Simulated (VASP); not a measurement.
# Si5S (P-6m2) in VASP: notebook, part 2 of 2

VASP 6.6.1. Earlier steps stand in the parts before.

## (5) Relaxation of cell and atoms, PBE

This run uses another cell than the first one, of 19.98 Å³/atom.

The input, INCAR:

```
  PREC = Accurate
  ENCUT = 600
  EDIFF = 1E-7
  ISMEAR = 0
  SIGMA = 0.1
  LREAL = F
  LASPH = T
  NELM = 80
  ALGO = Normal
  ISIF = 3
  LWAVE = F
  LCHARG = F
  GGA = PE
  IBRION = 2
  NSW = 90
  EDIFFG = -0.04
```

The input, KPOINTS:

```
regular mesh
0
Gamma
  6 6 1
```

The input, POSCAR:

```
Si5S
1.0
    2.9989432900      0.0000000000      0.0000000000
   -1.4994716500      2.5971610700      0.0000000000
    0.0000000000      0.0000000000     15.3933240300
Si S
5 1
Direct
    0.6666666700      0.3333333300      0.8184250000
    0.3333333300      0.6666666700      0.6598208500
    0.6666666700      0.3333333300      0.5000000000
    0.3333333300      0.6666666700      0.3401791500
    0.6666666700      0.3333333300      0.1815750000
    0.3333333300      0.6666666700      0.0000000000
```

The run is started by

```sh
cat potpaw_PBE.64/Si/POTCAR potpaw_PBE.64/S/POTCAR > POTCAR
mpirun -np 1 vasp_std > vasp.out
```

Wall time 6.8 min (1 thread of Intel Xeon Platinum 8488C (Sapphire Rapids), shared host); peak memory 0.25 GiB.

Results (log left out):

```
Free energy                           : -27.3154 eV
Relaxed volume                        : 14.42 Å³/atom
Relaxed cell                          : a = 2.689 Å, b = 2.689 Å, c = 13.819 Å, α = 90.00°, β = 90.00°, γ = 120.00°
Space group after relaxing (to 0.1 Å) : P-6m2 (No. 187)
Energy gained by relaxing             : 267.8 meV/atom
Ionic steps                           : 32
Pressure after relaxing               : 0.2 GPa
Largest force after relaxing          : 0.030 eV/Å
```

Forces in eV/Å, atoms in the order of the input:
```
Si   0.000  0.000  0.030
Si   0.000  0.000 -0.012
Si   0.000  0.000  0.000
Si   0.000  0.000  0.012
Si   0.000  0.000 -0.030
S    0.000  0.000  0.000
```

Stress tensor (GPa, compression positive):
```
 0.42  0.00  0.00
 0.00  0.42  0.00
 0.00  0.00 -0.19
```

The path:
| step | energy change (eV) | largest force (eV/Å) | pressure (GPa) | volume (Å³) |
| --- | --- | --- | --- | --- |
| 1 | 0.0000 | 0.1749 | -12.30 | 119.89 |
| 2 | -1.4365 | 0.1348 | -4.47 | 95.21 |
| 3 | -1.5320 | 0.1411 | -0.64 | 89.52 |
| 4 | -1.5334 | 0.1498 | 0.11 | 88.66 |
| 5 | -1.5367 | 0.1291 | 0.08 | 88.60 |
| 6 | -1.5367 | 0.1259 | 0.08 | 88.59 |
| 7 | -1.5390 | 0.0786 | 0.02 | 88.67 |
| 8 | -1.5402 | 0.0763 | -0.05 | 88.77 |
| 9 | -1.5410 | 0.0788 | -0.04 | 88.72 |
| 10 | -1.5430 | 0.0899 | -0.01 | 88.56 |
| 11 | -1.5473 | 0.1355 | 0.14 | 88.23 |
| 12 | -1.5470 | 0.0794 | 0.54 | 87.58 |
| 13 | -1.5511 | 0.1273 | 0.30 | 87.99 |
| 14 | -1.5510 | 0.0797 | 0.42 | 87.78 |
| 15 | -1.5516 | 0.1065 | 0.36 | 87.89 |
| 16 | -1.5519 | 0.1044 | 0.35 | 87.89 |
| 17 | -1.5868 | 0.1476 | -0.75 | 87.90 |
| 18 | -1.5892 | 0.1323 | -0.82 | 87.90 |
| 19 | -1.5925 | 0.0975 | -0.97 | 87.91 |
| 20 | -1.5911 | 0.1189 | -1.12 | 87.94 |
| 21 | -1.5935 | 0.1024 | -1.05 | 87.92 |
| 22 | -1.5948 | 0.1077 | -1.02 | 87.85 |
| 23 | -1.5972 | 0.1226 | -0.85 | 87.66 |
| 24 | -1.5972 | 0.1259 | -0.80 | 87.61 |
| 25 | -1.5983 | 0.1261 | -0.74 | 87.55 |
| 26 | -1.6008 | 0.1259 | -0.54 | 87.34 |
| 27 | -1.6036 | 0.1239 | -0.12 | 86.94 |
| 28 | -1.6037 | 0.1226 | 0.03 | 86.80 |
| 29 | -1.6046 | 0.1059 | 0.05 | 86.76 |
| 30 | -1.6063 | 0.0636 | 0.13 | 86.64 |
| 31 | -1.6060 | 0.0414 | 0.33 | 86.39 |
| 32 | -1.6068 | 0.0296 | 0.22 | 86.52 |

Final structure:
```
CELL_PARAMETERS angstrom
2.68889 0.00000 0.00000
-1.34444 2.32865 0.00000
0.00000 0.00000 13.81859
ATOMIC_POSITIONS crystal
Si 0.66667 0.33333 0.82804
Si 0.33333 0.66667 0.66961
Si 0.66667 0.33333 0.50000
Si 0.33333 0.66667 0.33039
Si 0.66667 0.33333 0.17196
S 0.33333 0.66667 0.00000
```

Levels at points of the mesh, in eV from the Fermi level:
| k point | band 11 | band 12 | band 13 | band 14 | band 15 | band 16 |
| --- | --- | --- | --- | --- | --- | --- |
| (0.00, 0.00, 0.00) | 3.10 | 3.10 | 3.57 | 8.67 | 8.91 | 8.91 |
| (0.50, 0.00, 0.00) | -2.54 | -2.47 | -2.37 | -0.24 | 0.31 | 1.87 |

Caveat: the k points lie up to 0.45 Å⁻¹ apart in the final cell; the volume moved by over 15 % at a fixed basis, so the end points are rough; the highest band isn't always empty, so the run may have too few bands.

## (6) Relaxation of cell and atoms, PBE

The input, INCAR:

```
PREC     = Accurate       # precision mode
ENCUT    = 600            # plane-wave cutoff, eV
EDIFF    = 1E-7           # SCF threshold, eV
ISMEAR   = 0              # smearing method
SIGMA    = 0.1            # smearing width, eV
LREAL    = F              # projectors in reciprocal space
LASPH    = T              # aspherical terms in the spheres
NELM     = 60             # most SCF steps
ALGO     = Normal         # electronic algorithm
ISIF     = 3              # what is computed and relaxed
LWAVE    = F              # write WAVECAR
LCHARG   = F              # write CHGCAR
GGA      = PE             # functional
IBRION   = 2              # ionic algorithm
NSW      = 90             # ionic steps
EDIFFG   = -0.04          # ionic threshold
```

The input, KPOINTS:

```
regular mesh
0
Gamma
  6 6 2
```

The input, POSCAR:

```
Si5S
1.0
    2.6809050711      0.0000000000      0.0000000000
   -1.3404525356      2.3217318967      0.0000000000
    0.0000000000      0.0000000000     14.1509578680
Si S
5 1
Direct
    0.6666666667      0.3333333333      0.8204565113
    0.3333333333      0.6666666667      0.6661051226
    0.6666666667      0.3333333333      0.5000000000
    0.3333333333      0.6666666667      0.3338948774
    0.6666666667      0.3333333333      0.1795434887
    0.3333333333      0.6666666667      0.0000000000
```

Potentials or basis: VASP PAW PBE potentials, release 64 (Si, S).

The run is started by

```sh
cat potpaw_PBE.64/Si/POTCAR potpaw_PBE.64/S/POTCAR > POTCAR
mpirun -np 1 vasp_std > vasp.out
```

Run time: 3.1 min. Hardware: 1 thread of Intel Xeon Platinum 8488C (Sapphire Rapids), shared host; peak memory 0.25 GiB.

Results (log left out):

| Property | Result |
| --- | --- |
| Free energy | -27.1768 eV |
| Relaxed volume | 14.75 Å³/atom |
| Relaxed cell | a = 2.692 Å, b = 2.692 Å, c = 14.099 Å, α = 90.00°, β = 90.00°, γ = 120.00° |
| Space group after relaxing (to 0.1 Å) | P-6m2 (No. 187) |
| Energy gained by relaxing | 2.1 meV/atom |
| Ionic steps | 10 |
| Pressure after relaxing | 0.1 GPa |
| Largest force after relaxing | 0.039 eV/Å |

Forces on the atoms (eV/Å):
```
Si   0.000  0.000 -0.039
Si   0.000  0.000  0.010
Si   0.000  0.000  0.000
Si   0.000  0.000 -0.010
Si   0.000  0.000  0.039
S    0.000  0.000  0.000
```

Stress tensor (GPa, compression positive):
```
 0.27  0.00  0.00
 0.00  0.27  0.00
 0.00  0.00 -0.18
```

The path:
```tsv
step	energy change (eV)	largest force (eV/Å)	pressure (GPa)	volume (Å³)
1	0.0000	0.1610	0.56	88.08
2	-0.0070	0.1171	-0.10	88.74
3	-0.0075	0.0923	-0.40	89.08
4	-0.0076	0.0988	-0.32	88.99
5	-0.0091	0.0785	-0.06	88.68
6	-0.0097	0.0533	0.24	88.32
7	-0.0108	0.0427	0.12	88.43
8	-0.0114	0.0546	-0.04	88.59
9	-0.0118	0.0532	0.00	88.56
10	-0.0129	0.0394	0.12	88.48
```

Final structure:
```cif
data_structure
_symmetry_space_group_name_H-M 'P 1'
_symmetry_Int_Tables_number 1
_cell_length_a 2.6919
_cell_length_b 2.6919
_cell_length_c 14.0991
_cell_angle_alpha 90.000
_cell_angle_beta 90.000
_cell_angle_gamma 120.000
_cell_volume 88.48
loop_
_atom_site_label
_atom_site_type_symbol
_atom_site_fract_x
_atom_site_fract_y
_atom_site_fract_z
_atom_site_occupancy
Si1 Si 0.66667 0.33333 0.81855 1
Si2 Si 0.33333 0.66667 0.66262 1
Si3 Si 0.66667 0.33333 0.50000 1
Si4 Si 0.33333 0.66667 0.33738 1
Si5 Si 0.66667 0.33333 0.18145 1
S1 S 0.33333 0.66667 0.00000 1
```

Levels at points of the mesh, in eV from the Fermi level:
```
           k point  band 10  band 11  band 12  band 13  band 14  band 15
(0.00, 0.00, 0.00)     1.79     3.17     3.17     3.34     8.35     8.85
(0.50, 0.00, 0.00)    -4.45    -2.50    -2.41    -2.39    -0.14     0.48
(0.00, 0.00, 0.50)    -0.06     3.17     3.17     5.12     6.72     8.85
(0.50, 0.00, 0.50)    -3.97    -3.78    -2.98    -0.82    -0.17     0.48
```

Caveat: the k points lie up to 0.45 Å⁻¹ apart in the final cell; the highest band isn't always empty, so the run may have too few bands.

## (7) Overview

```tsv
task	cell	k mesh	cutoff (eV)	gap on the mesh (eV)	pressure (GPa)	relaxed volume (Å³/atom)	largest force (eV/Å)
single point	a = 2.681, b = 2.681, c = 14.151 Å, angles 90.0, 90.0, 120.0°, 6 atoms, atomic positions A	6 × 6 × 1	520	none	0.0	-	-
single point	a = 2.999, b = 2.999, c = 15.393 Å, angles 90.0, 90.0, 120.0°, 6 atoms, atomic positions B	6 × 6 × 1	520	none	-12.3	-	0.11
single point	a = 2.579, b = 2.579, c = 16.340 Å, angles 90.0, 90.0, 120.0°, 6 atoms, atomic positions C	6 × 6 × 2	520	none	0.0	-	0.01
relaxation of cell and atoms	relaxed from a = 2.999, b = 2.999, c = 15.393 Å, angles 90.0, 90.0, 120.0°, 6 atoms, atomic positions B	6 × 6 × 1	600	-	0.2	14.42	0.03
relaxation of cell and atoms	relaxed from a = 2.681, b = 2.681, c = 14.151 Å, angles 90.0, 90.0, 120.0°, 6 atoms, atomic positions A	6 × 6 × 2	600	-	0.1	14.75	0.04
```

Alike in all rows: level PBE; potentials or basis VASP PAW PBE potentials, release 64 (Si, S); no spin polarisation; smearing gaussian 0.1 eV.

Caveats: all runs use coarse meshes; the highest band isn't always empty, so the run may have too few bands (at least some runs); the volume moved by over 15 % at a fixed basis, so the end points are rough (at least some runs).

Absolute energies hang on the potentials; compare differences alone.

A closer look at the VASP input:

The output of some of the VASP runs behind these results holds a warning:

```
Your highest band is occupied at some k-points! Unless you are
performing a calculation for an insulator or semiconductor, without
unoccupied bands, you have included TOO FEW BANDS!! Please increase
the parameter NBANDS in file INCAR to ensure that the highest band
is unoccupied at all k-points. It is always recommended to include
a few unoccupied bands to accelerate the convergence of
molecular-dynamics runs (even for insulators or semiconductors),
since the presence of unoccupied bands improves wavefunction
prediction and helps to suppress 'band-crossings'.
```

With so few bands the highest one wasn't always empty. A run without an empty band can't tell whether further states should be occupied, and if they should, its results are off.

Each run in the table below was done again with the change shown and all else as before. The warning no longer appears. No other runs are compared here.

| run | change | quantity | first run | second run |
| --- | --- | --- | --- | --- |
| Si5S, PBE, 6×6×2 mesh | NBANDS default → 24 | energy per atom, σ → 0 (eV) | -4.5281 | -4.6203 |
| Si5S, PBE, 6×6×1 mesh | NBANDS default → 24 | energy per atom, σ → 0 (eV) | -4.5521 | -4.5619 |

As far as this setting goes, the second runs' values are the better ones. But at least one second run ends far from its input cell, whose plane waves it kept, so it should be relaxed again from there. The other settings and the input cells are as before, and weren't tested. What the text above works out from the first values needs another look. At least one relaxation ends in a noticeably different cell the second time, so part of its change may come from reaching another minimum.

All runs used VASP 6.6.1, the later ones in a build with local bug fixes that don't change this comparison. The second runs took 216 s to 11 min each on one core of an Intel Xeon, on a shared host.
